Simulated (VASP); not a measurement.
# MgAl6N8 (a cell with a defect) in VASP: a series of runs, part 2 of 3

VASP 6.6.1.

### Step 3. Single point, PBE

INCAR

```
PREC     = Accurate       # precision mode
ENCUT    = 520            # plane-wave cutoff, eV
EDIFF    = 1E-7           # SCF threshold, eV
ISMEAR   = -1             # smearing method
SIGMA    = 0.05           # smearing width, eV
LREAL    = Auto         
LASPH    = True           # aspherical terms in the spheres
NELM     = 100            # most SCF steps
ALGO     = Normal         # electronic algorithm
ISIF     = 2              # what is computed and relaxed
LWAVE    = False          # write WAVECAR
LCHARG   = False          # write CHGCAR
GGA      = PE             # functional
NBANDS   = 43             # bands
```

KPOINTS

```
regular mesh
0
Gamma
  2 2 2
```

POSCAR

```
MgAl6N8
1.0
   -3.1100000000     -5.3866780000      0.0000000000
    4.6650000000     -2.6933390000      0.0000000000
    0.0000000000      0.0000000000      4.9800000000
Al N Mg
6 8 1
Direct
    0.4878885327      0.6803932126     -0.0032130522
    0.2436010298      0.1253899684      0.0388698795
    0.2484771886      0.8343384901      0.4992803213
    0.0035505061      0.6739807232      0.0008670683
    0.0113941015      0.3391729166      0.4981919679
    0.7541404427      0.8226989875      0.4967542169
    0.4975951397      0.6975168027      0.3602550201
    0.3554426455      0.3892680874      0.8635522088
    0.2420620478      0.1565884177      0.3870851406
    0.2426455937      0.8440063872      0.8691744980
    0.0061303959      0.6636014001      0.3686975904
    0.1274979806      0.3849821478      0.8558520080
    0.7736430111      0.1570820503      0.4776921687
    0.7473635547      0.7208072144      0.8480164659
    0.5085681546      0.3435067440      0.4949244980
```

Potentials or basis: VASP PAW PBE potentials, release 64 (Al, N, Mg).

Command:

```console
cat potpaw_PBE.64/Al/POTCAR potpaw_PBE.64/N/POTCAR potpaw_PBE.64/Mg/POTCAR > POTCAR
mpirun -np 1 vasp_std > vasp.out
```

OUTCAR:

```text
PREC = Accurate
   ENCUT = 520
   EDIFF = 1E-7
   ISMEAR = -1
   LREAL = Auto
   LASPH = True
   NELM = 100
   ISIF = 2
   GGA = PE

 ion  position               nearest neighbor table
   1  0.488  0.680  0.997-  14 1.79   7 1.81  10 1.87   8 1.89   2 2.85   3 3.01   4 3.01   3 3.03
                            15 3.08   6 3.09   6 3.09  15 3.09   4 3.21   2 3.36
   2  0.244  0.125  0.039-  10 1.74   9 1.74   8 1.81  12 1.82   3 2.78   1 2.85   4 2.86   5 2.94
                            15 3.04   3 3.11   5 3.27   4 3.32   1 3.36  15 3.38
   3  0.248  0.834  0.499-   9 1.82  10 1.84   7 1.85  11 1.88   2 2.78   1 3.01   1 3.03   4 3.04
                             5 3.05   4 3.05   6 3.08   5 3.09  15 3.10   2 3.11   6 3.15  15 3.18
   4  0.004  0.674  0.001-  14 1.78  11 1.83  10 1.87  12 1.88   2 2.86   1 3.01   6 3.02   3 3.04
                             3 3.05   6 3.06   5 3.06   5 3.09   1 3.21   2 3.32
   5  0.011  0.339  0.498-  13 1.78   9 1.83  11 1.86  12 1.94   2 2.94   3 3.05   6 3.06   4 3.06
                             4 3.09  15 3.09   3 3.09  15 3.13   6 3.21   2 3.27
   6  0.754  0.823  0.497-  13 1.81  14 1.83   7 1.86  11 1.90  15 3.00   4 3.02   5 3.06   4 3.06
                             3 3.08   1 3.09   1 3.09   3 3.15  15 3.19   5 3.21
   7  0.498  0.698  0.360-   1 1.81   3 1.85   6 1.86  15 2.02
   8  0.355  0.389  0.864-  12 1.42   2 1.81   1 1.89  15 2.08
   9  0.242  0.157  0.387-   2 1.74   3 1.82   5 1.83  15 2.01
  10  0.243  0.844  0.869-   2 1.74   3 1.84   4 1.87   1 1.87
  11  0.006  0.664  0.369-   4 1.83   5 1.86   3 1.88   6 1.90
  12  0.127  0.385  0.856-   8 1.42   2 1.82   4 1.88   5 1.94
  13  0.774  0.157  0.478-   5 1.78   6 1.81  15 1.93
  14  0.747  0.721  0.848-   4 1.78   1 1.79   6 1.83
  15  0.509  0.344  0.495-  13 1.93   9 2.01   7 2.02   8 2.08   6 3.00   2 3.04   1 3.08   1 3.09
                             5 3.09   3 3.10   5 3.13   3 3.18   6 3.19   2 3.38

  LATTYP: Found a simple orthorhombic cell.
 ALAT       =     4.9800000000
 B/A-ratio  =     1.0816622507
 C/A-ratio  =     1.2489959819

  Lattice vectors:

[... 178 lines left out ...]

 Free energy of the ion-electron system (eV)
  ---------------------------------------------------
  ext. energy  EPLUGINS =         0.00000000
  ---------------------------------------------------
  free energy    TOTEN  =      -101.53156211 eV

  energy without entropy =     -101.49464393  energy(sigma->0) =     -101.51310302

 E-fermi :   4.9314     XC(G=0): -10.2803

 val. band max:        4.8469531805   @ k =   0.5000   0.5000   0.0000
 cond. band min:       5.0242325863   @ k =  -0.0000   0.5000   0.0000
 fundamental gap:      0.1772794058
 Fermi energy:         4.9313599700

 k-point     1 :       0.0000    0.0000    0.0000
  band No.  band energies     occupation
      1     -14.0624      2.00000
      2      -9.9631      2.00000
      3      -8.7264      2.00000
      4      -8.4591      2.00000
      5      -8.2743      2.00000
      6      -7.6641      2.00000
[... 349 lines left out ...]
     41      13.7830      0.00000
     42      14.0845      0.00000
 [bands above 42 left out]

------------------------ aborting loop because EDIFF is reached ----------------------------------------

  FORCE on cell =-STRESS in cart. coord.  units (eV):
  Direction    XX          YY          ZZ          XY          YZ          ZX
  --------------------------------------------------------------------------------------
  -------------------------------------------------------------------------------------
  Total       23.8976055     15.7485610     20.0957442     -5.4954769      1.9347245     -0.9371036
  in kB      229.4691081    151.2205160    192.9629518    -52.7685578     18.5775725     -8.9982373
  external PRESSURE =     191.2175253 kB  Pullay stress =       0.0000000 kB

 VOLUME and BASIS-vectors are now :
 -----------------------------------------------------------------------------
  energy-cutoff  :      520.00
  volume of cell :      166.86
      direct lattice vectors                 reciprocal lattice vectors
    -3.110000000 -5.386678000  0.000000000    -0.080385852 -0.139232380  0.000000000
     4.665000000 -2.693339000  0.000000000     0.160771704 -0.092821587  0.000000000
     0.000000000  0.000000000  4.980000000     0.000000000  0.000000000  0.200803213

 POSITION                                       TOTAL-FORCE (eV/Angst)
 -----------------------------------------------------------------------------------
      1.65670     -4.46063      4.96400        -0.005156      0.017713     -0.005670
     -0.17266     -1.64992      0.19357         0.014326      0.003149      0.002539
      3.11942     -3.58562      2.48642        -0.004515     -0.002744      0.000814
      3.13308     -1.83438      0.00432        -0.022113     -0.002547      0.008700
      1.54681     -0.97488      2.48100         0.006189     -0.023192      0.015560
      1.49251     -6.27812      2.47384         0.005698      0.005218      0.002828
      1.70640     -4.55903      1.79407         0.005536     -0.006660      0.001377
      0.71051     -2.96309      4.30049        -0.045415     -0.119534     -0.006731
     -0.02233     -1.72566      1.92768        -0.002637      0.006790      0.003022
      3.18266     -3.58025      4.32849        -0.018836     -0.001494     -0.007367
      3.07664     -1.82033      1.83611         0.005248     -0.003461     -0.002058
      1.39942     -1.72368      4.26214         0.059257      0.097630     -0.013434
     -1.67324     -4.59044      2.37891        -0.020400      0.009544      0.001150
      1.03827     -5.96719      4.22312         0.007153      0.011381     -0.003494
      0.02081     -3.66467      2.46472         0.015667      0.008206      0.002762
 -----------------------------------------------------------------------------------
    total drift:                                0.003673      0.004272      0.001536

  FREE ENERGIE OF THE ION-ELECTRON SYSTEM (eV)
  ---------------------------------------------------
  free  energy   TOTEN  =      -101.5315621137 eV

  energy  without entropy=     -101.4946439253  energy(sigma->0) =     -101.51310302
```

OSZICAR:

```text
N       E                     dE             d eps       ncg     rms          rms(c)
DAV:   1     0.272452139327E+03    0.27245E+03   -0.28066E+04   688   0.125E+03
DAV:   2    -0.929051653405E+02   -0.36536E+03   -0.35326E+03   905   0.264E+02
DAV:   3    -0.119291812828E+03   -0.26387E+02   -0.26155E+02   864   0.752E+01
[... 13 lines left out ...]
DAV:  17    -0.101531559657E+03   -0.50108E-05   -0.42598E-05   816   0.248E-02    0.934E-03
DAV:  18    -0.101531561326E+03   -0.16690E-05   -0.12159E-05   824   0.124E-02    0.301E-03
DAV:  19    -0.101531562033E+03   -0.70617E-06   -0.15856E-06   821   0.573E-03    0.237E-03
DAV:  20    -0.101531562179E+03   -0.14632E-06   -0.18943E-06   848   0.417E-03    0.240E-03
DAV:  21    -0.101531562114E+03    0.65242E-07   -0.62324E-07   621   0.225E-03
   1 F= -.10153156E+03 E0= -.10151310E+03  d E =-.369182E-01
```

Run time: 62 s. Hardware: 1 thread of Intel Xeon 6975P-C (Granite Rapids), shared host; peak memory 0.27 GiB.

What came out:

| Item | Value |
| --- | --- |
| Free energy | -101.5316 eV |
| Pressure | 19.1 GPa |
| Largest force | 0.128 eV/Å |
| Band gap on the k mesh | zero (band 30 reaches 5.03 eV, above the bottom of band 31 at 4.76 eV) |

Forces in eV/Å, atoms in the order of the input:
```
Al  -0.005  0.018 -0.006
Al   0.014  0.003  0.003
Al  -0.005 -0.003  0.001
Al  -0.022 -0.003  0.009
Al   0.006 -0.023  0.016
Al   0.006  0.005  0.003
N    0.006 -0.007  0.001
N   -0.045 -0.120 -0.007
N   -0.003  0.007  0.003
N   -0.019 -0.001 -0.007
N    0.005 -0.003 -0.002
N    0.059  0.098 -0.013
N   -0.020  0.010  0.001
N    0.007  0.011 -0.003
Mg   0.016  0.008  0.003
```

Stress tensor (GPa, compression positive):
```
22.95 -5.28 -0.90
-5.28 15.12  1.86
-0.90  1.86 19.30
```

Levels at points of the mesh, in eV from the Fermi level:
```tsv
k point	band 28	band 29	band 30	band 31	band 32	band 33
(0.00, 0.00, 0.00)	-0.47	-0.29	-0.25	-0.18	4.03	5.73
(0.50, 0.00, 0.00)	-0.73	-0.45	-0.18	0.14	4.40	5.17
(0.00, 0.50, 0.00)	-0.52	-0.23	-0.14	0.09	4.76	5.63
(0.50, 0.50, 0.00)	-0.65	-0.55	-0.08	0.27	5.15	5.74
(0.00, 0.00, 0.50)	-0.62	-0.35	-0.23	0.13	5.21	5.68
(0.50, 0.00, 0.50)	-0.97	-0.46	-0.19	0.25	5.19	5.52
(0.00, 0.50, 0.50)	-0.64	-0.35	-0.10	0.20	5.02	5.22
(0.50, 0.50, 0.50)	-0.69	-0.60	0.09	0.49	5.37	5.53
```

Caveat: the k points lie up to 0.63 Å⁻¹ apart.

### Step 4. Single point, PBE

INCAR

```
SYSTEM = MgAl6N8
PREC = Accurate ; ENCUT = 520
EDIFF = 1E-6 ; ISMEAR = -1
SIGMA = 0.05 ; LREAL = Auto
LASPH = .TRUE. ; NELM = 120
ALGO = Normal ; ISIF = 2
LWAVE = .FALSE. ; LCHARG = .TRUE.
GGA = PE ; LELF = .TRUE.
LVHAR = .TRUE. ; NBANDS = 47
GGA_COMPAT = .FALSE.
```

KPOINTS

```
regular mesh
0
G
  2 2 2
  0 0 0
```

POSCAR

```
MgAl6N8
1.0
   -3.1100000000     -5.3866780000      0.0000000000
    4.6650000000     -2.6933390000      0.0000000000
    0.0000000000      0.0000000000      4.9800000000
Al N Mg
6 8 1
Direct
    0.4878885280      0.6803931508     -0.0032130391
    0.2436011088      0.1253899489      0.0388698759
    0.2484771419      0.8343384838      0.4992804212
    0.0035504297      0.6739807327      0.0008671166
    0.0113940562      0.3391728537      0.4981919398
    0.7541404009      0.8226990480      0.4967543034
    0.4975950996      0.6975168240      0.3602550675
    0.3554426051      0.3892680532      0.8635522974
    0.2420620314      0.1565883079      0.3870850580
    0.2426455286      0.8440063413      0.8691744902
    0.0061304037      0.6636014409      0.3686974907
    0.1274979689      0.3849821069      0.8558520810
    0.7736430508      0.1570820336      0.4776920877
    0.7473635223      0.7208072838      0.8480163777
    0.5085681241      0.3435067206      0.4949244321
```

Potentials or basis: VASP PAW PBE potentials, release 64 (Al, N, Mg_sv).

Command:

```console
cat potpaw_PBE.64/Al/POTCAR potpaw_PBE.64/N/POTCAR potpaw_PBE.64/Mg_sv/POTCAR > POTCAR
mpirun -np 1 vasp_std > vasp.out
```

Wall time 2.1 min (1 thread of Intel Xeon Platinum 8488C (Sapphire Rapids), shared host); peak memory 0.27 GiB.

It converged, with:

- Free energy: -101.5136 eV
- Largest force: 0.117 eV/Å
- Band gap on the k mesh: zero (band 34 reaches 5.00 eV, above the bottom of band 35 at 4.73 eV)

Forces in eV/Å, atoms in the order of the input:
```
Al  -0.003  0.016 -0.007
Al   0.015  0.006  0.001
Al  -0.004 -0.001  0.000
Al  -0.021 -0.002  0.008
Al   0.006 -0.021  0.015
Al   0.006  0.003  0.003
N    0.027 -0.018 -0.008
N   -0.037 -0.110  0.016
N   -0.003  0.028 -0.003
N   -0.019 -0.002 -0.008
N    0.004 -0.003 -0.002
N    0.059  0.097 -0.013
N   -0.040  0.000 -0.001
N    0.007  0.011 -0.003
Mg   0.004 -0.005  0.002
```

Levels at points of the mesh, in eV from the Fermi level:
```
           k point  band 30  band 31  band 32  band 33  band 34  band 35  band 36  band 37  band 38  band 39
(0.00, 0.00, 0.00)    -0.82    -0.56    -0.47    -0.29    -0.25    -0.17     4.03     5.73     6.07     6.30
(0.50, 0.00, 0.00)    -1.16    -0.96    -0.73    -0.45    -0.18     0.14     4.40     5.17     5.97     6.98
(0.00, 0.50, 0.00)    -1.01    -0.80    -0.52    -0.23    -0.14     0.09     4.76     5.63     6.22     6.34
(0.50, 0.50, 0.00)    -1.23    -0.96    -0.65    -0.55    -0.08     0.27     5.15     5.74     6.08     6.94
(0.00, 0.00, 0.50)    -1.03    -0.97    -0.62    -0.35    -0.23     0.13     5.21     5.68     5.86     6.31
(0.50, 0.00, 0.50)    -1.14    -1.00    -0.97    -0.46    -0.19     0.25     5.19     5.52     6.45     6.64
(0.00, 0.50, 0.50)    -1.17    -1.04    -0.64    -0.35    -0.10     0.20     5.02     5.22     5.84     6.10
(0.50, 0.50, 0.50)    -1.38    -1.22    -0.69    -0.60     0.09     0.49     5.37     5.53     5.75     6.53
```

Caveat: the k points lie up to 0.63 Å⁻¹ apart; the cutoff is under 1.25 times the usual one of these potentials, so pressure, stress and relaxed cells hold a basis-set (Pulay) error.

(Part 2 of 3 ends here.)

The «fundamental gap» in VASP's log is the distance between the sampled levels on either side of the Fermi energy, which even a metal has on a finite mesh.

A closer look at the VASP input:

A setting needs another look in one of the VASP runs behind these results (step 4: MgAl6N8, PBE, 2×2×2 mesh, Mg_sv). ENCUT = 520 eV leaves little margin over the default cutoff (ENMAX) of the Mg_sv potential. An incomplete basis shows most in the stress, where it acts as a false pressure (Pulay stress), and so also in a relaxed cell. The usual choice for stresses is about 1.3 times the largest ENMAX.

The run was repeated with this line in the INCAR, and nothing else changed:

```
ENCUT = 650
```

|  | first run | second run |
| --- | --- | --- |
| pressure (GPa) | 18.93 | 18.97 |
| largest force on an atom, counting any that are held fixed (eV/Å) | 0.117 | 0.116 |

Here the values hardly move, which could only be known by checking.

Both runs used VASP 6.6.1, the later one in a build with local bug fixes that don't change this comparison. The second took 100 s on one core of an Intel Xeon 6975P-C, on a shared host.
